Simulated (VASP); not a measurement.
# GaAs (F-43m) in VASP: G0W0 quasiparticle levels with PBE

Aim: the G0W0 quasiparticle levels of GaAs with PBE.

Everything below comes from runs of VASP 6.6.1. Logs are shortened: lines on timing, memory, paths and dates and some standing lists are left out, and cuts for length are marked.

**1. The cell of the first run**

Symmetry: F-43m, No. 216, cubic system. Conventional cell: a = 5.666 Å, b = 5.666 Å, c = 5.666 Å, α = 90.00°, β = 90.00°, γ = 90.00°. Within 3.2 Å of Ga (site symmetry -43m) lie 4 As at 2.45 Å. Within 3.2 Å of As (site symmetry -43m) lie 4 Ga at 2.45 Å.

**2. G0W0 quasiparticle levels, PBE**

POSCAR

```
GaAs
1.0
    0.0000000000      2.8330831934      2.8330831934
    2.8330831934      0.0000000000      2.8330831934
    2.8330831934      2.8330831934      0.0000000000
Ga As
1 1
Direct
    0.0000000000      0.0000000000      0.0000000000
    0.2500000000      0.2500000000      0.2500000000
```

INCAR.step1

```
PREC     = Accurate       # precision mode
ENCUT    = 500            # plane-wave cutoff, eV
EDIFF    = 1E-8           # SCF threshold, eV
ISMEAR   = 0              # smearing method
SIGMA    = 0.01           # smearing width, eV
LREAL    = F              # projectors in reciprocal space
LASPH    = T              # aspherical terms in the spheres
NELM     = 60             # most SCF steps
ALGO     = Normal         # electronic algorithm
LWAVE    = T              # write WAVECAR
LCHARG   = F              # write CHGCAR
GGA      = PE             # functional
```

INCAR.step2

```
PREC     = Accurate       # precision mode
ENCUT    = 500            # plane-wave cutoff, eV
EDIFF    = 1E-8           # SCF threshold, eV
ISMEAR   = 0              # smearing method
SIGMA    = 0.01           # smearing width, eV
LREAL    = F              # projectors in reciprocal space
LASPH    = T              # aspherical terms in the spheres
NELM     = 1              # most SCF steps
ALGO     = Exact          # electronic algorithm
LWAVE    = T              # write WAVECAR
LCHARG   = F              # write CHGCAR
GGA      = PE             # functional
NBANDS   = 69             # bands
LOPTICS  = T              # frequency-dependent dielectric function
ISTART   = 1
```

INCAR.step3

```
PREC     = Accurate       # precision mode
ENCUT    = 500            # plane-wave cutoff, eV
EDIFF    = 1E-8           # SCF threshold, eV
ISMEAR   = 0              # smearing method
SIGMA    = 0.01           # smearing width, eV
LREAL    = F              # projectors in reciprocal space
LASPH    = T              # aspherical terms in the spheres
ALGO     = EVGW0          # electronic algorithm
LWAVE    = F              # write WAVECAR
LCHARG   = F              # write CHGCAR
GGA      = PE             # functional
NELMGW   = 1            
NBANDS   = 69             # bands
ENCUTGW  = 80.0           # cutoff of the response function
NOMEGA   = 48             # frequency points
PRECFOCK = Fast         
ISTART   = 1            
NBANDSGW = 17
```

KPOINTS

```
Automatic mesh
0
Gamma
  4 4 4
```

Potentials or basis: VASP PAW PBE potentials, release 64 (Ga_d_GW, As_GW).

Command:

```
cat potpaw_PBE.64/Ga_d_GW/POTCAR potpaw_PBE.64/As_GW/POTCAR > POTCAR
cp INCAR.step1 INCAR
mpirun -np 1 vasp_std > vasp.out
cp INCAR.step2 INCAR
mpirun -np 1 vasp_std > vasp.out
cp INCAR.step3 INCAR
mpirun -np 1 vasp_std > vasp.out
```

OUTCAR:

```text
PREC = Accurate
   ENCUT = 500
   EDIFF = 1E-8
   ISMEAR = 0
   LREAL = F
   LASPH = T
   GGA = PE
   NELMGW = 1
   ENCUTGW = 80.0
   PRECFOCK = Fast
   ISTART = 1

 ion  position               nearest neighbor table
   1  0.000  0.000  0.000-   2 2.45   2 2.45   2 2.45   2 2.45
   2  0.250  0.250  0.250-   1 2.45   1 2.45   1 2.45   1 2.45

  LATTYP: Found a face centered cubic cell.
 ALAT       =     5.6661663868

  Lattice vectors:

 A1 = (   0.0000000000,   2.8330831934,   2.8330831934)
 A2 = (   2.8330831934,   0.0000000000,   2.8330831934)
 A3 = (   2.8330831934,   2.8330831934,   0.0000000000)

Analysis of symmetry for initial positions (statically):
=====================================================================
 Subroutine PRICEL returns:
 Original cell was already a primitive cell.

 Routine SETGRP: Setting up the symmetry group for a
 face centered cubic supercell.

 Subroutine GETGRP returns: Found 24 space group operations
 (whereof 24 operations were pure point group operations)
 out of a pool of 48 trial point group operations.

The static configuration has the point symmetry T_d .

Analysis of symmetry for dynamics (positions and initial velocities):
=====================================================================
 Subroutine PRICEL returns:
 Original cell was already a primitive cell.

 Routine SETGRP: Setting up the symmetry group for a
 face centered cubic supercell.

 Subroutine GETGRP returns: Found 24 space group operations
 (whereof 24 operations were pure point group operations)
 out of a pool of 48 trial point group operations.

The dynamic configuration has the point symmetry T_d .

 Subroutine INISYM returns: Found 24 space group operations
 (whereof 24 operations are pure point group operations),
 and found     1 'primitive' translations

----------------------------------------------------------------------------------------

                                     Primitive cell

  volume of cell :      45.4787

  direct lattice vectors                    reciprocal lattice vectors
     0.000000000  2.833083193  2.833083193    -0.176486169  0.176486169  0.176486169
     2.833083193  0.000000000  2.833083193     0.176486169 -0.176486169  0.176486169
     2.833083193  2.833083193  0.000000000     0.176486169  0.176486169 -0.176486169

  length of vectors
     4.006584675  4.006584675  4.006584675     0.305683012  0.305683012  0.305683012

  position of ions in fractional coordinates (direct lattice)
     0.000000000  0.000000000  0.000000000
     0.250000000  0.250000000  0.250000000

  ion indices of the primitive-cell ions
   primitive index   ion index
                 1           1
                 2           2

----------------------------------------------------------------------------------------

 KPOINTS: Automatic mesh

Automatic generation of k-mesh.
 Grid dimensions read from file:
 generate k-points for:    4    4    4

 Generating k-lattice:

  Cartesian coordinates                     Fractional coordinates (reciprocal lattice)
    -0.044121542  0.044121542  0.044121542     0.250000000  0.000000000  0.000000000
     0.044121542 -0.044121542  0.044121542     0.000000000  0.250000000  0.000000000
     0.044121542  0.044121542 -0.044121542     0.000000000  0.000000000  0.250000000

  Length of vectors
     0.076420753  0.076420753  0.076420753

  Shift w.r.t. Gamma in fractional coordinates (k-lattice)
     0.000000000  0.000000000  0.000000000

 Subroutine IBZKPT returns following result:
 ===========================================

 Found      8 irreducible k-points:

 Following reciprocal coordinates:
            Coordinates               Weight
  0.000000  0.000000  0.000000      1.000000
  0.250000  0.000000  0.000000      8.000000
  0.500000  0.000000  0.000000      4.000000
  0.250000  0.250000  0.000000      6.000000
  0.500000  0.250000  0.000000     24.000000
 -0.250000  0.250000  0.000000     12.000000
  0.500000  0.500000  0.000000      3.000000
 -0.250000  0.500000  0.250000      6.000000
   k-points           NKPTS =      8   k-points in BZ     NKDIM =     64   number of bands    NBANDS=     69
   number of dos      NEDOS =    301   number of ions     NIONS =      2
   total plane-waves  NPLWV =  27000
   dimension x,y,z NGX =    30 NGY =   30 NGZ =   30
   dimension x,y,z NGXF=    60 NGYF=   60 NGZF=   60
   ions per type =               1   1
   NGX,Y,Z   is equivalent  to a cutoff of  12.45, 12.45, 12.45 a.u.
   NGXF,Y,Z  is equivalent  to a cutoff of  24.90, 24.90, 24.90 a.u.
 SYSTEM =  unknown system
   PREC   = accura    normal or accurate (medium, high low for compatibility)
   ISTART =      1    job   : 0-new  1-cont  2-samecut
   ICHARG =      0    charge: 1-file 2-atom 10-const
   ISPIN  =      1    spin polarized calculation?
   LNONCOLLINEAR =      F non collinear calculations
   LSORBIT =      F    spin-orbit coupling
   LASPH  =      T    aspherical Exc in radial PAW
   ENCUT  =  500.0 eV  36.75 Ry    6.06 a.u.   7.30  7.30  7.30*2*pi/ulx,y,z
   NELM   =     60;   NELMIN=  2; NELMDL=  0     # of ELM steps
   EDIFF  = 0.1E-07   stopping-criterion for ELM
   LREAL  =      F    real-space projection
   EDIFFG = 0.1E-06   stopping-criterion for IOM
   NSW    =      0    number of steps for IOM
   IBRION =     -1    ionic relax: 0-MD 1-quasi-New 2-CG
   NFREE  =      0    steps in history (QN), initial steepest desc. (CG)
   ISIF   =      0    stress and relaxation
   ISYM   =      3    0-nonsym 1-usesym 2-fastsym
   POTIM  = 0.5000    time-step for ionic-motion
   TEBEG  =    0.0;   TEEND  =   0.0 temperature during run
   PSTRESS=    0.0 pullay stress
   NELECT =      18.0000    total number of electrons
   NUPDOWN=      -1.0000    fix difference up-down
   EMIN   =  10.00;   EMAX   =-10.00  energy-range for DOS
   EFERMI =   0.00;   METHOD = LEGACY
   ISMEAR =     0;   SIGMA  =   0.01  broadening in eV -4-tet -1-fermi 0-gaus
   EFERMI_NEDOS =   21; number of points for ismear=-14 and -15
   IALGO  =     38    algorithm
   IMIX   =      4    mixing-type and parameters
     AMIX     =   0.40;   BMIX     =  1.00
     AMIX_MAG =   1.60;   BMIX_MAG =  1.00
  volume/ion in A,a.u.               =      22.74       153.45
  Fermi-wavevector in a.u.,A,eV,Ry     =   1.201978  2.271408 19.657016  1.444750
  Thomas-Fermi vector in A             =   2.337772
   LORBIT       =      0    0 simple, 1 ext, 2 COOP (PROOUT), +10 PAW based schemes
   GGA     = PE    functional components
   LHFCALC =     T    Hartree Fock is set to
   PRECFOCK=fast      Normal, Fast or Accurate (Low or Medium for compatibility)
   ENCUT4O =  -1.0   cutoff for four orbital integrals eV
   NKREDX  =     1    reduce k-point grid by
   NKREDY  =     1    reduce k-point grid by
   NKREDZ  =     1    reduce k-point grid by
   AEXX    =    1.0000 exact exchange contribution
   HFSCREEN=    0.0000 screening length (either q_TF or 0.3 A-1)
   HFSCREENC=   0.0000 screening length for correlation (either q_TF or 0.3 A-1)
   ENCUTFOCK=  -1.0 apply spherical cutoff to Coloumb kernel
   IVDW    =     0    specifies the selected vdW correction
   LEPSILON=     F    determine dielectric tensor
   LRPA    =     F    only Hartree local field effects (RPA)
   LRPAFORCE           =     F    calculate RPA forces
   ENCUTGW             =  80.0    cutoff for response function in eV
   ENCUTGWSOFT         =  64.0    soft cutoff for Coulomb kernel in GW response function in eV
   ENCUTLF             =  -1.0    cutoff for local field effects
   NELMGW              =     1    number of iterations in solving QP/BSE equation
   NELMHF              =     1    number of iterations in the inner HF iteration
   NKREDLFX            =     1    NKREDLFY  =   1   NKREDLFZ  =   1
 non-spin polarized calculation
 Gauss-broadening in eV      SIGMA  =   0.01
  energy-cutoff  :      500.00
  volume of cell :       45.48
 maximum number of plane-waves:      1174
 NGX is ok and might be reduce to    30
  NGX = 18; NGY = 18; NGZ = 18
   NGX = 15   NGY = 15   NGZ = 15
 maximum number of plane-waves:        80
 NGX is ok and might be reduce to    14

 QP shifts <psi_nk| G(iteration)W_0 |psi_nk>: iteration 1
 for sc-GW calculations column KS-energies equals QP-energies in previous step
 and V_xc(KS)=  KS-energies - (<T + V_ion + V_H > + <T+V_H+V_ion>^1  + <V_x>^1)

 k-point   1 :       0.0000    0.0000    0.0000
  band No.  KS-energies  QP-energies   sigma(KS)   V_xc(KS)     V^pw_x(r,r')   Z            occupation Imag(sigma)

      1     -11.0128     -13.9227     -26.0159     -21.7135     -35.0689       0.6763       2.0000       0.2972
      2     -11.0128     -13.9227     -26.0159     -21.7135     -35.0689       0.6763       2.0000       0.2972
      3     -11.0128     -13.9227     -26.0159     -21.7135     -35.0689       0.6763       2.0000       0.2972
      4     -10.9368     -13.8702     -26.1422     -21.8123     -35.1674       0.6774       2.0000       0.2658
      5     -10.9368     -13.8702     -26.1422     -21.8123     -35.1674       0.6774       2.0000       0.2658
      6      -8.8466      -9.0902     -11.5083     -11.1257     -18.0789       0.6367       2.0000       1.0002
[... 9 lines left out ...]
     16      13.8927      13.9655      -9.6924      -9.7894      -4.4837       0.7503       0.0000      -0.3412
     17      15.3359      15.2455      -7.8002      -7.6797      -2.2097       0.7504       0.0000      -0.4494

 k-point   2 :       0.2500    0.0000    0.0000
  band No.  KS-energies  QP-energies   sigma(KS)   V_xc(KS)     V^pw_x(r,r')   Z            occupation Imag(sigma)

      1     -11.0534     -13.8977     -25.7120     -21.4982     -34.7432       0.6750       2.0000       0.3123
      2     -11.0021     -13.9174     -26.0424     -21.7352     -35.0963       0.6768       2.0000       0.2957
      3     -11.0021     -13.9174     -26.0424     -21.7352     -35.0963       0.6768       2.0000       0.2957
      4     -10.9365     -13.8752     -26.1419     -21.8131     -35.1700       0.6789       2.0000       0.2660
      5     -10.9365     -13.8752     -26.1419     -21.8131     -35.1700       0.6789       2.0000       0.2660
      6      -8.1606      -8.4497     -11.9297     -11.4905     -18.2864       0.6582       2.0000       0.9546
[... 9 lines left out ...]
     16      12.8140      12.8030      -9.0548      -9.0403      -3.9638       0.7560       0.0000      -0.3039
     17      15.7054      15.7913      -8.5419      -8.6562      -2.8176       0.7508       0.0000      -0.5310

 k-point   3 :       0.5000    0.0000    0.0000
  band No.  KS-energies  QP-energies   sigma(KS)   V_xc(KS)     V^pw_x(r,r')   Z            occupation Imag(sigma)
[... 85 lines left out ...]
      1     -11.1193     -13.9058     -25.4735     -21.3303     -34.4972       0.6726       2.0000       0.3251
      2     -10.9650     -13.9077     -26.1431     -21.8165     -35.2034       0.6801       2.0000       0.2915
      3     -10.9650     -13.9077     -26.1431     -21.8165     -35.2034       0.6801       2.0000       0.2915
      4     -10.9616     -13.8731     -26.0484     -21.7377     -35.0675       0.6754       2.0000       0.2705
      5     -10.9245     -13.8700     -26.1656     -21.8384     -35.2039       0.6807       2.0000       0.2654
      6      -6.3604      -6.6084     -12.6883     -12.3267     -18.4557       0.6861       2.0000       0.7698
[... 9 lines left out ...]
     16      17.1100      17.1885      -9.7615      -9.8665      -4.0735       0.7476       0.0000      -0.6078
     17      17.1100      17.1885      -9.7615      -9.8665      -4.0735       0.7476       0.0000      -0.6078

 k-point   8 :      -0.2500    0.5000    0.2500
  band No.  KS-energies  QP-energies   sigma(KS)   V_xc(KS)     V^pw_x(r,r')   Z            occupation Imag(sigma)

      1     -11.1063     -13.8898     -25.4811     -21.3421     -34.5087       0.6725       2.0000       0.3266
      2     -10.9828     -13.9170     -26.0984     -21.7766     -35.1519       0.6789       2.0000       0.2897
      3     -10.9696     -13.8988     -26.1058     -21.7885     -35.1609       0.6785       2.0000       0.2900
      4     -10.9472     -13.8792     -26.1191     -21.7933     -35.1477       0.6778       2.0000       0.2683
      5     -10.9327     -13.8679     -26.1416     -21.8166     -35.1745       0.6787       2.0000       0.2657
      6      -6.3037      -6.5551     -12.8068     -12.4411     -18.5787       0.6873       2.0000       0.7579
[... 9 lines left out ...]
     16      17.0679      17.2011      -9.2918      -9.4699      -3.3931       0.7481       0.0000      -0.6690
     17      17.4175      17.6798      -9.6259      -9.9797      -3.5746       0.7413       0.0000      -0.6722
```

Run time: 3.1 min. Hardware: 1 thread of Intel Xeon 6975P-C, shared host; peak memory 0.44 GiB.

What came out:

* Band gap on the k mesh, mean-field level: 0.45 eV, direct
* Quasiparticle gap: 1.35 eV
* Least direct quasiparticle gap: 1.35 eV

Caveat: the k points lie up to 0.48 Å⁻¹ apart; screening cutoff and mesh are small and nothing is extrapolated, so the quasiparticle values aren't converged.

A second look at the settings:

There is a warning in the output of the VASP run above:

```
Automatic setting of frequency mesh for GW failed. Frequency mesh
properly not suitable for determining QP energies. Consider
increasing number of kpoints.
```

The frequency grid, with NOMEGA = 48 and OMEGAMAX left to VASP, is too coarse for a Kohn–Sham gap of 0.45 eV. The warning speaks of k-points, but it appears when OMEGAMAX/NOMEGA is more than about half the Kohn–Sham gap, and a denser frequency grid ends it on the same k mesh.

So the calculation was run again with these lines in the INCAR, and nothing else changed:

```
NOMEGA = 144
OMEGAMAX = 30
```

The warning no longer appears. A third run, with NOMEGA = 240, tests whether that is enough.

|  | first run | second run | third run |
| --- | --- | --- | --- |
| quasiparticle gap (eV) | 1.35 | 1.35 | 1.33 |

Here the coarse grid did little harm: the three gaps lie within 0.02 eV. That could only be known by checking. The k mesh, the bands and the response cutoff are unchanged, so this says nothing about their convergence.

All runs used VASP 6.6.1, the later ones in a build with local bug fixes that don't change this comparison. The second took 100 s on one core of an Intel Xeon 6975P-C, on a shared host.
